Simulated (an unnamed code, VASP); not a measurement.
# ZrTeSe in two plane-wave programs, part 2 of 3

Wanted: the spread between two codes on one cell, functional and k mesh. The cell is taken from a series of runs on this material, whose earlier steps may have relaxed, scaled, displaced or heated it; both programs get it as it stands.

VASP 6.6.1 and the unnamed code.

So far: The starting structure; the unnamed code: zone-centre phonons, PBE, pair 1.

## Step 3: VASP: zone-centre phonons, PBE, pair 1

Level of this step: PBE; plane waves and PAW (Zr_sv, Se, Te) (VASP).

The same cell, functional, mesh and smearing now go to VASP, with its own data sets.

Lines of VASP's logs that name or quote its potential files are left out.

Input file INCAR:

```
SYSTEM = ZrTeSe
PREC = Accurate
ENCUT = 500
EDIFF = 1E-08
NELM = 120
ISMEAR = 1
SIGMA = 0.2
LREAL = .FALSE.
ALGO = Normal
GGA = PE
NBANDS = 18
LASPH = .TRUE.
LORBIT = 11
LWAVE = .FALSE.
LCHARG = .FALSE.
ISIF = 2
LDIPOL = .TRUE.
IDIPOL = 3
DIPOL = 0.5 0.5 0.332
LVHAR = .TRUE.
IBRION = 8
GGA_COMPAT = .FALSE.
NELMDL = -8
KPAR = 2
```

Input file POSCAR:

```
ZrTeSe
1.0
    3.8889826561      0.0000000000      0.0000000000
   -1.9444913281      3.2669190417      0.0000000000
    0.0000000000      0.0000000000     30.0000000000
Zr Se Te
1 1 1
Direct
    0.9990855185      0.9981710371      0.3367053100
    0.3366659251      0.6733318503      0.3871014147
    0.6642485563      0.3284971125      0.2728599419
```

Input file KPOINTS:

```
Automatic mesh
0
Gamma
12 12 1
0 0 0
```

Potentials, in the order of the species: Zr_sv, Se and Te (PBE family, release 64).

Command:

```bash
> mpirun -np 2 vasp_std
```

Numbers of over 12 decimals in the logs are rounded to 6 here.

Output:

```text
[banner, memory and clock lines left out]
running    2 mpi-ranks, on    1 nodes
 distrk:  each k-point on    1 cores,    2 groups
 distr:  one band on    1 cores,    1 groups

 POSCAR found type information on POSCAR ZrSeTe
 POSCAR found :  3 types and       3 ions
 LDA part: xc-table for (Slater+PW92), standard interpolation
 POSCAR, INCAR and KPOINTS ok, starting setup
 FFT: planning ... GRIDC
 FFT: planning ... GRID_SOFT
 FFT: planning ... GRID
 WAVECAR not read
 entering main loop
       N       E                     dE             d eps       ncg     rms          rms(c)
DAV:   1     0.153400341593E+03    0.15340E+03   -0.93743E+03  2036   0.911E+02
DAV:   2    -0.125092001267E+01   -0.15465E+03   -0.15146E+03  2112   0.202E+02
DAV:   3    -0.188458432426E+02   -0.17595E+02   -0.17544E+02  2864   0.618E+01
DAV:   4    -0.197946220504E+02   -0.94878E+00   -0.94703E+00  2320   0.114E+01
DAV:   5    -0.198189099172E+02   -0.24288E-01   -0.24271E-01  2468   0.211E+00
DAV:   6    -0.198193596135E+02   -0.44970E-03   -0.44962E-03  2272   0.294E-01
DAV:   7    -0.198193710273E+02   -0.11414E-04   -0.11412E-04  2510   0.424E-02
DAV:   8    -0.198193713766E+02   -0.34932E-06   -0.34941E-06  2248   0.660E-03    0.126E+01
DAV:   9    -0.186196372940E+02    0.11997E+01   -0.56305E+00  1722   0.118E+01    0.588E+00
DAV:  10    -0.185437275314E+02    0.75910E-01   -0.12597E+00  1950   0.476E+00    0.242E+00
DAV:  11    -0.185120295457E+02    0.31698E-01   -0.26940E-01  2062   0.249E+00    0.878E-01
DAV:  12    -0.185113710777E+02    0.65847E-03   -0.17501E-02  2060   0.824E-01    0.321E-01
DAV:  13    -0.185100290434E+02    0.13420E-02   -0.32050E-03  2248   0.377E-01    0.135E-01
DAV:  14    -0.185095550140E+02    0.47403E-03   -0.93258E-04  2248   0.170E-01    0.798E-02
[...]
DAV:  24    -0.185098864418E+02   -0.80027E-05   -0.32238E-07  1840   0.123E-03    0.327E-04
DAV:  25    -0.185098878641E+02   -0.14223E-05   -0.81203E-09  1808   0.347E-04    0.130E-04
DAV:  26    -0.185098899438E+02   -0.20797E-05   -0.48717E-08  1728   0.489E-04    0.135E-04
DAV:  27    -0.185098902604E+02   -0.31659E-06   -0.10761E-09  1808   0.159E-04    0.584E-05
DAV:  28    -0.185098904476E+02   -0.18722E-06   -0.17513E-10  1546   0.925E-05    0.352E-05
DAV:  29    -0.185098904915E+02   -0.43942E-07    0.77315E-10  1438   0.512E-05    0.226E-05
DAV:  30    -0.185098905063E+02   -0.14786E-07    0.93338E-10  1262   0.245E-05    0.102E-05
DAV:  31    -0.185098905108E+02   -0.44492E-08    0.96828E-10  1164   0.138E-05
   1 F= -.18509891E+02 E0= -.18509469E+02  d E =-.126410E-02
 Linear response reoptimize wavefunctions to high precision
DAV:   1    -0.185098905122E+02   -0.14052E-08    0.97054E-10  1404   0.669E-06
DAV:   2    -0.185098905122E+02   -0.14552E-10    0.96821E-10  1020   0.222E-06
 Linear response DOF=           9
 Linear response progress:
  Degree of freedom:   1/  9
       N       E                     dE             d eps       ncg     rms          rms(c)
RMM:   1    -0.717509978004E+00   -0.71751E+00    0.32497E+00  2760   0.154E+01
RMM:   2    -0.665911685398E+00    0.51598E-01   -0.25947E-01  4345   0.310E+00    0.206E-01
RMM:   3    -0.668138157894E+00   -0.22265E-02   -0.38752E-02  5037   0.956E-01    0.838E-02
RMM:   4    -0.670515885716E+00   -0.23777E-02   -0.66436E-03  6587   0.323E-01    0.514E-02
RMM:   5    -0.671024711334E+00   -0.50883E-03   -0.95206E-04  6643   0.119E-01    0.211E-02
RMM:   6    -0.670999493213E+00    0.25218E-04   -0.15006E-04  6982   0.552E-02    0.249E-03
RMM:   7    -0.670969780151E+00    0.29713E-04   -0.42896E-05  7145   0.283E-02    0.179E-03
RMM:   8    -0.670962476001E+00    0.73041E-05   -0.35265E-05  7266   0.178E-02    0.741E-04
RMM:   9    -0.670968909082E+00   -0.64331E-05   -0.27697E-05  7270   0.118E-02    0.399E-04
RMM:  10    -0.670975266010E+00   -0.63569E-05   -0.22362E-05  7254   0.853E-03    0.189E-04
RMM:  11    -0.670976576430E+00   -0.13104E-05   -0.18108E-05  7381   0.640E-03    0.131E-04
RMM:  12    -0.670977031560E+00   -0.45513E-06   -0.16740E-05  7453   0.501E-03    0.155E-04
[...]
RMM:  11    -0.804972616465E-01   -0.15385E-06    0.10744E-06  4104   0.611E-04    0.327E-05
RMM:  12    -0.804972172012E-01    0.44445E-07   -0.44181E-07  4116   0.351E-04    0.247E-05
RMM:  13    -0.804971990446E-01    0.18157E-07    0.17660E-07  4186   0.203E-04    0.767E-06
RMM:  14    -0.804972048547E-01   -0.58101E-08   -0.20325E-07  4086   0.122E-04    0.828E-06
RMM:  15    -0.804972194223E-01   -0.14568E-07    0.48612E-08  4117   0.758E-05    0.216E-06
RMM:  16    -0.804972355904E-01   -0.16168E-07   -0.56257E-08  4035   0.496E-05    0.141E-06
RMM:  17    -0.804972348253E-01    0.76514E-09    0.22535E-08  3992   0.346E-05    0.218E-06
 first order change of Fermi-energy  -0.76868E-01
 force on displaced ion       2 direction 2 :   0.000  -4.055  -0.202
 Linear response progress:
  Degree of freedom:   6/  9
       N       E                     dE             d eps       ncg     rms          rms(c)
RMM:   1    -0.130092401424E+00   -0.13009E+00   -0.57770E-02  4076   0.147E+00
RMM:   2    -0.111285770399E+00    0.18807E-01   -0.93931E-03  3175   0.458E-01    0.239E-01
RMM:   3    -0.108833656125E+00    0.24521E-02   -0.82744E-03  2935   0.310E-01    0.183E-01
[...]
RMM:  23    -0.108497696616E+00   -0.51257E-07    0.61718E-09  3745   0.171E-05    0.735E-07
RMM:  24    -0.108497778555E+00   -0.81939E-07    0.11079E-08  3598   0.159E-05    0.102E-06
RMM:  25    -0.108497800349E+00   -0.21794E-07    0.48860E-09  3483   0.144E-05    0.605E-07
RMM:  26    -0.108497823808E+00   -0.23459E-07    0.14777E-09  3406   0.140E-05    0.133E-07
RMM:  27    -0.108497823683E+00    0.12428E-09    0.92542E-09  2912   0.133E-05    0.762E-08
 first order change of Fermi-energy  -0.12468E+01
 force on displaced ion       2 direction 3 :   0.000  -0.197  -1.722
 Linear response progress:
  Degree of freedom:   7/  9
       N       E                     dE             d eps       ncg     rms          rms(c)
RMM:   1    -0.456678593389E-01   -0.45668E-01   -0.98122E-03  6601   0.815E-01
RMM:   2    -0.425435704948E-01    0.31243E-02   -0.58037E-03  5445   0.285E-01    0.652E-02
RMM:   3    -0.426750115015E-01   -0.13144E-03   -0.54783E-04  5608   0.926E-02    0.432E-02
[... 8 lines left out ...]
RMM:  12    -0.429154526497E-01    0.31762E-08    0.45458E-07  7155   0.241E-04    0.163E-05
RMM:  13    -0.429154687474E-01   -0.16098E-07   -0.23671E-07  7113   0.141E-04    0.130E-05
RMM:  14    -0.429154782273E-01   -0.94799E-08    0.11318E-07  7183   0.844E-05    0.102E-05
RMM:  15    -0.429155033179E-01   -0.25091E-07   -0.97996E-08  6759   0.548E-05    0.623E-06
RMM:  16    -0.429155176091E-01   -0.14291E-07    0.48719E-08  6975   0.364E-05    0.358E-06
RMM:  17    -0.429155151792E-01    0.24299E-08   -0.27542E-08  6862   0.241E-05    0.337E-06
 first order change of Fermi-energy  -0.69894E-03
 force on displaced ion       3 direction 1 :  -2.411  -0.001  -0.000
 Linear response progress:
  Degree of freedom:   8/  9
       N       E                     dE             d eps       ncg     rms          rms(c)
RMM:   1    -0.449955784615E-01   -0.44996E-01   -0.11307E-02  3827   0.813E-01
RMM:   2    -0.419226470467E-01    0.30729E-02   -0.57044E-03  3161   0.283E-01    0.658E-02
RMM:   3    -0.420551242997E-01   -0.13248E-03   -0.55735E-04  3292   0.925E-02    0.428E-02
RMM:   4    -0.421471595917E-01   -0.92035E-04   -0.14676E-04  3524   0.394E-02    0.276E-02
RMM:   5    -0.422916001582E-01   -0.14444E-03   -0.42043E-05  3200   0.292E-02    0.405E-03
RMM:   6    -0.422916737759E-01   -0.73618E-07   -0.12563E-05  3655   0.112E-02    0.295E-03
RMM:   7    -0.422903137998E-01    0.13600E-05   -0.13241E-06  3798   0.574E-03    0.126E-03
RMM:   8    -0.422897931321E-01    0.52067E-06   -0.45387E-06  3987   0.281E-03    0.539E-04
RMM:   9    -0.422897456110E-01    0.47521E-07   -0.22138E-06  3941   0.156E-03    0.195E-04
RMM:  10    -0.422899515779E-01   -0.20597E-06    0.83588E-07  4120   0.864E-04    0.876E-05
RMM:  11    -0.422900667313E-01   -0.11515E-06   -0.47795E-07  4114   0.492E-04    0.455E-05
RMM:  12    -0.422901038673E-01   -0.37136E-07    0.40795E-07  4133   0.282E-04    0.128E-05
RMM:  13    -0.422901175595E-01   -0.13692E-07   -0.27654E-07  4147   0.168E-04    0.893E-06
RMM:  14    -0.422901253483E-01   -0.77888E-08    0.13974E-07  4127   0.100E-04    0.357E-06
RMM:  15    -0.422901462997E-01   -0.20951E-07   -0.95537E-08  4068   0.639E-05    0.409E-06
RMM:  16    -0.422901475028E-01   -0.12031E-08    0.59081E-08  4087   0.413E-05    0.141E-06
 first order change of Fermi-energy   0.78827E-01
 force on displaced ion       3 direction 2 :   0.000  -2.336  -0.235
 Linear response progress:
  Degree of freedom:   9/  9
       N       E                     dE             d eps       ncg     rms          rms(c)
RMM:   1    -0.911043029782E-01   -0.91104E-01   -0.45634E-02  4073   0.119E+00
RMM:   2    -0.755405364466E-01    0.15564E-01   -0.82620E-03  3248   0.419E-01    0.256E-01
RMM:   3    -0.731127962383E-01    0.24277E-02   -0.92118E-03  2974   0.295E-01    0.128E-01
RMM:   4    -0.721885498627E-01    0.92425E-03   -0.70717E-04  2783   0.132E-01    0.809E-02
RMM:   5    -0.722607875017E-01   -0.72238E-04   -0.19244E-04  3483   0.535E-02    0.585E-02
RMM:   6    -0.723591383535E-01   -0.98351E-04   -0.64953E-05  3469   0.332E-02    0.256E-02
RMM:   7    -0.724613858966E-01   -0.10225E-03   -0.29099E-05  3466   0.222E-02    0.368E-03
RMM:   8    -0.725098846781E-01   -0.48499E-04   -0.90312E-06  3842   0.103E-02    0.272E-03
RMM:   9    -0.725550644292E-01   -0.45180E-04   -0.95672E-06  3677   0.577E-03    0.163E-03
RMM:  10    -0.725885699562E-01   -0.33506E-04   -0.62980E-06  3583   0.414E-03    0.603E-04
RMM:  11    -0.726034041663E-01   -0.14834E-04   -0.48709E-06  3725   0.254E-03    0.420E-04
RMM:  12    -0.726114663730E-01   -0.80622E-05   -0.39549E-06  3801   0.162E-03    0.183E-04
RMM:  13    -0.726128274374E-01   -0.13611E-05   -0.29726E-06  3759   0.122E-03    0.220E-04
RMM:  14    -0.726124945838E-01    0.33285E-06   -0.12695E-06  3899   0.708E-04    0.124E-04
[...]
RMM:  20    -0.726090021649E-01    0.24744E-07   -0.77197E-08  3843   0.382E-05    0.365E-06
RMM:  21    -0.726090288671E-01   -0.26702E-07   -0.55498E-08  4003   0.238E-05    0.355E-06
RMM:  22    -0.726090791348E-01   -0.50268E-07   -0.24655E-08  3860   0.163E-05    0.303E-06
RMM:  23    -0.726091414321E-01   -0.62297E-07   -0.43389E-09  3783   0.129E-05    0.147E-06
RMM:  24    -0.726091944577E-01   -0.53026E-07   -0.66551E-09  3762   0.107E-05    0.529E-07
RMM:  25    -0.726092583633E-01   -0.63906E-07   -0.46925E-09  3457   0.973E-06    0.856E-07
RMM:  26    -0.726092686219E-01   -0.10259E-07   -0.14058E-08  3242   0.860E-06    0.396E-07
RMM:  27    -0.726092712290E-01   -0.26071E-08   -0.51608E-09  2937   0.820E-06    0.165E-07
 first order change of Fermi-energy  -0.89297E+00
 force on displaced ion       3 direction 3 :   0.000  -0.261  -1.732
 Linear response finished
```

Hardware: 2 MPI ranks of Intel Xeon 6975P-C (Granite Rapids), shared host.

From OUTCAR (step 3):

```text
ion  position               nearest neighbor table
   1  0.999  0.998  0.337-   2 2.67   2 2.68   2 2.68   3 2.91   3 2.93   3 2.93
   2  0.337  0.673  0.387-   1 2.67   1 2.68   1 2.68
   3  0.664  0.328  0.273-   1 2.91   1 2.93   1 2.93

  LATTYP: Found a base centered orthorhombic cell.
 ALAT       =     3.8889826561
 B/A-ratio  =     1.6800892833
 C/A-ratio  =     7.7140997152

 Subroutine GETGRP returns: Found  2 space group operations
 (whereof  2 operations were pure point group operations)

The static configuration has the point symmetry C_1h.

 Found     43 irreducible k-points:

   k-points           NKPTS =     43   k-points in BZ     NKDIM =     43   number of bands    NBANDS=     18

   dimension x,y,z NGX =    28 NGY =   28 NGZ =  224
   dimension x,y,z NGXF=    56 NGYF=   56 NGZF=  448

   ENCUT  =  500.0 eV  36.75 Ry    6.06 a.u.   7.09  6.93 54.70*2*pi/ulx,y,z

   NELECT =      24.0000    total number of electrons

 k-points in reciprocal lattice and weights: Automatic mesh
   0.00000000  0.00000000  0.00000000       0.007
   0.08333333  0.00000000  0.00000000       0.028
   0.16666667 -0.00000000  0.00000000       0.028
   0.25000000 -0.00000000  0.00000000       0.028
   0.33333333 -0.00000000  0.00000000       0.028
   0.41666667  0.00000000  0.00000000       0.028
   0.50000000 -0.00000000  0.00000000       0.014
   0.00000000  0.08333333  0.00000000       0.014
   0.08333333  0.08333333  0.00000000       0.028
[...]
0.16666667  0.41666667  0.00000000       0.014
   0.00000000  0.50000000  0.00000000       0.007

 dipolmoment           0.000000      0.000000      0.004690 electrons x Angstroem

 average (electrostatic) potential at core
       1 -87.2177       2 -60.7406       3 -96.5006

  Total        0.2574163      1.1624018      0.0398126     -0.0000000      0.0010811     -0.0000000
  in kB        1.0820590      4.8861999      0.1673538     -0.0000000      0.0045445     -0.0000000
  external PRESSURE =       2.0452042 kB  Pullay stress =       0.0000000 kB

  energy-cutoff  :      500.00
  volume of cell :      381.15
      direct lattice vectors                 reciprocal lattice vectors
     3.888982656  0.000000000  0.000000000     0.257136657  0.153049400  0.000000000
    -1.944491328  3.266919042  0.000000000     0.000000000  0.306098801  0.000000000
     0.000000000  0.000000000 30.000000000     0.000000000  0.000000000  0.033333333

 POSITION                                       TOTAL-FORCE (eV/Angst)
 -----------------------------------------------------------------------------------
      1.94449      3.26094     10.10116         0.000000     -0.000661     -0.003396
     -0.00000      2.19972     11.61304        -0.000000      0.000889      0.016603
      1.94449      1.07317      8.18580         0.000000     -0.000228     -0.013207
 -----------------------------------------------------------------------------------
    total drift:                                0.000000     -0.000206     -0.000059

 Eigenvectors and eigenvalues of the dynamical matrix
 ----------------------------------------------------

   1 f  =   10.324039 THz    64.867850 2PiTHz  344.372874 cm-1    42.696776 meV
             X         Y         Z           dx          dy          dz
      1.944491  3.260944 10.101159     0.000000   -0.015472   -0.978780
     -0.000000  2.199721 11.613042    -0.000000    0.008840    0.165568
      1.944491  1.073173  8.185798    -0.000000    0.006108    0.119254

   2 f  =    4.651867 THz    29.228540 2PiTHz  155.169566 cm-1    19.238566 meV
             X         Y         Z           dx          dy          dz
      1.944491  3.260944 10.101159     0.000000   -0.041099    0.035638
     -0.000000  2.199721 11.613042    -0.000000    0.084021    0.707152
      1.944491  1.073173  8.185798     0.000000   -0.031498   -0.699232

   3 f  =    4.440451 THz    27.900176 2PiTHz  148.117498 cm-1    18.364221 meV
             X         Y         Z           dx          dy          dz
      1.944491  3.260944 10.101159     0.619715   -0.000000    0.000000
     -0.000000  2.199721 11.613042    -0.779753    0.000000   -0.000000
      1.944491  1.073173  8.185798     0.089097   -0.000000    0.000000

   4 f  =    4.310950 THz    27.086498 2PiTHz  143.797813 cm-1    17.828649 meV
             X         Y         Z           dx          dy          dz
      1.944491  3.260944 10.101159    -0.000000   -0.588917    0.015207
     -0.000000  2.199721 11.613042     0.000000    0.791461   -0.058322
      1.944491  1.073173  8.185798    -0.000000   -0.130926    0.077409

   5 f  =    2.811406 THz    17.664584 2PiTHz   93.778404 cm-1    11.627035 meV
             X         Y         Z           dx          dy          dz
      1.944491  3.260944 10.101159     0.555813   -0.000000    0.000000
     -0.000000  2.199721 11.613042     0.355894   -0.000000    0.000000
      1.944491  1.073173  8.185798    -0.751273    0.000000   -0.000000

   6 f  =    2.743420 THz    17.237416 2PiTHz   91.510638 cm-1    11.345868 meV
             X         Y         Z           dx          dy          dz
      1.944491  3.260944 10.101159     0.000000    0.591904   -0.015233
     -0.000000  2.199721 11.613042     0.000000    0.315380   -0.028905
      1.944491  1.073173  8.185798    -0.000000   -0.740996    0.006477

   7 f/i=    0.002642 THz     0.016603 2PiTHz    0.088140 cm-1     0.010928 meV
             X         Y         Z           dx          dy          dz
      1.944491  3.260944 10.101159     0.554098    0.000000    0.000000
     -0.000000  2.199721 11.613042     0.515097    0.000000    0.000000
      1.944491  1.073173  8.185798     0.653950    0.000000    0.000000

   8 f/i=    0.022321 THz     0.140244 2PiTHz    0.744533 cm-1     0.092310 meV
             X         Y         Z           dx          dy          dz
      1.944491  3.260944 10.101159    -0.000000    0.548141    0.000156
     -0.000000  2.199721 11.613042    -0.000000    0.516642    0.000069
      1.944491  1.073173  8.185798    -0.000000    0.657741    0.000311

   9 f/i=    4.256072 THz    26.741689 2PiTHz  141.967279 cm-1    17.601691 meV
             X         Y         Z           dx          dy          dz
      1.944491  3.260944 10.101159     0.000000   -0.020969   -0.200638
     -0.000000  2.199721 11.613042    -0.000000    0.008241   -0.684314
      1.944491  1.073173  8.185798    -0.000000    0.011452   -0.700585

 ELASTIC MODULI CONTR FROM IONIC RELAXATION (kBar)
 Direction    XX          YY          ZZ          XY          YZ          ZX
 --------------------------------------------------------------------------------
 XX         -87.1519    -52.8418   -123.2537      0.0000     41.1321     -0.0000
 YY         -52.8418   -100.8487   -131.5997      0.0000    -50.6429      0.0000
 ZZ        -123.2537   -131.5997   -222.7443      0.0000     -4.7531      0.0000
 XY           0.0000      0.0000      0.0000    -20.8856      0.0000     45.6748
 YZ          41.1321    -50.6429     -4.7531      0.0000   -121.8845      0.0000
 ZX          -0.0000      0.0000      0.0000     45.6748      0.0000   -101.7747
 --------------------------------------------------------------------------------

 vacuum level on the upper side and lower side of the slab         2.363         2.296
```

Energies printed during the response cycles are not total energies of the cell.

## Step 4: Side by side

Known differences besides the potentials themselves: the unnamed code cuts the interaction across the vacuum, VASP repeats the sheet with a dipole correction (LDIPOL); the data sets hold 44 valence electrons in the unnamed code (on its PAW soft_1 files) and 24 in VASP; the cutoff is 420 eV in the unnamed code and 500 eV in VASP. Total energies have different zeros and are not compared.

The two programs side by side:

```tsv
quantity	unnamed code	VASP	difference
frequency 1 of the sorted lists (cm⁻¹)	0.0	-142.0	+142.0
```

That frequency is where the two lists differ most. Here are all the zone-centre modes by rising frequency (cm⁻¹; imaginary ones negative). Three are rigid translations and should lie at zero:

```tsv
program	modes
unnamed code	0.0, 0.0, 0.0, 90.6, 93.7, 142.4, 147.5, 154.7, 244.3
VASP	-142.0, -0.7, -0.1, 91.5, 93.8, 143.8, 148.1, 155.2, 344.4
```

Not compared: the zone-centre modes one by one (VASP has an acoustic mode far from zero). Where the cell holds vacuum, a pressure given here is an average over it and none of the material.

## Going back: the dipole correction in a response run

The input of VASP's phonon run in step 3 combines linear response (IBRION = 8) with the dipole correction (LDIPOL). VASP doesn't warn of that, but in this version the combination can spoil the modes that move atoms along the normal. The modes show it: a free slab can be moved in any direction at no cost, so three of them must be zero, yet only two lie within 10 cm⁻¹ of zero.

The rerun leaves the dipole correction out. Changes to INCAR:

```diff
-LDIPOL = .TRUE.
-IDIPOL = 3
-DIPOL = 0.5 0.5 0.332
-LVHAR = .TRUE.
-KPAR = 2
+KPAR = 8
```

KPAR shares the k points among the ranks. Before and after:

| run | LDIPOL |
| --- | --- |
| first run | on |
| rerun | off |
| finite displacements | on |

The modes in cm⁻¹, with imaginary ones negative and each column sorted, so that a row need not be the same vibration throughout:

| no. | first run | rerun | finite displacements | unnamed code, unchanged |
| --- | --- | --- | --- | --- |
| 1 | -142.0 | -0.1 | 0.0 | 0.0 |
| 2 | -0.7 | 0.0 | 0.0 | 0.0 |
| 3 | -0.1 | 0.0 | 0.0 | 0.0 |
| 4 | 91.5 | 90.8 | 90.7 | 90.6 |
| 5 | 93.8 | 93.8 | 93.8 | 93.7 |
| 6 | 143.8 | 143.0 | 143.0 | 142.4 |
| 7 | 148.1 | 148.1 | 148.1 | 147.5 |
| 8 | 155.2 | 155.0 | 155.0 | 154.7 |
| 9 | 344.4 | 244.5 | 244.7 | 244.3 |

Finite displacements (IBRION = 6) are an independent check, and do work with the dipole correction. Row by row, the rerun and that check differ by at most 0.2 cm⁻¹. The first run was on 2 MPI ranks of Intel Xeon 6975P-C (Granite Rapids), shared host. The new runs used another build of VASP 6.6.1, on 8 MPI ranks of AMD EPYC (Zen 4) in a virtual machine, shared host.

Row by row, the first run and the rerun differ most at no. 1 (-142.0 against -0.1 cm⁻¹) and no. 9 (344.4 against 244.5 cm⁻¹). Row by row, the rerun and the unnamed code differ by at most 0.7 cm⁻¹. These values supersede the first ones. Other numbers and conclusions above still rest on the first settings, and may be off too.

(Continued in part 3 of 3.)

[Lines on the potential files, build, host, timing and source positions are cut from VASP's logs without a mark.]

[Logs are printed without paths, hosts, clocks, repeated set-up lines and the standing remarks that a program may print on its own settings, such as how far it seeks lower states.]

[Hosts, paths, dates, database ids (printed as entryN), source tags and the programs' standing remarks are cut or masked in the printed files.]

[VASP runs that did not converge can be left out without a line of their own.]
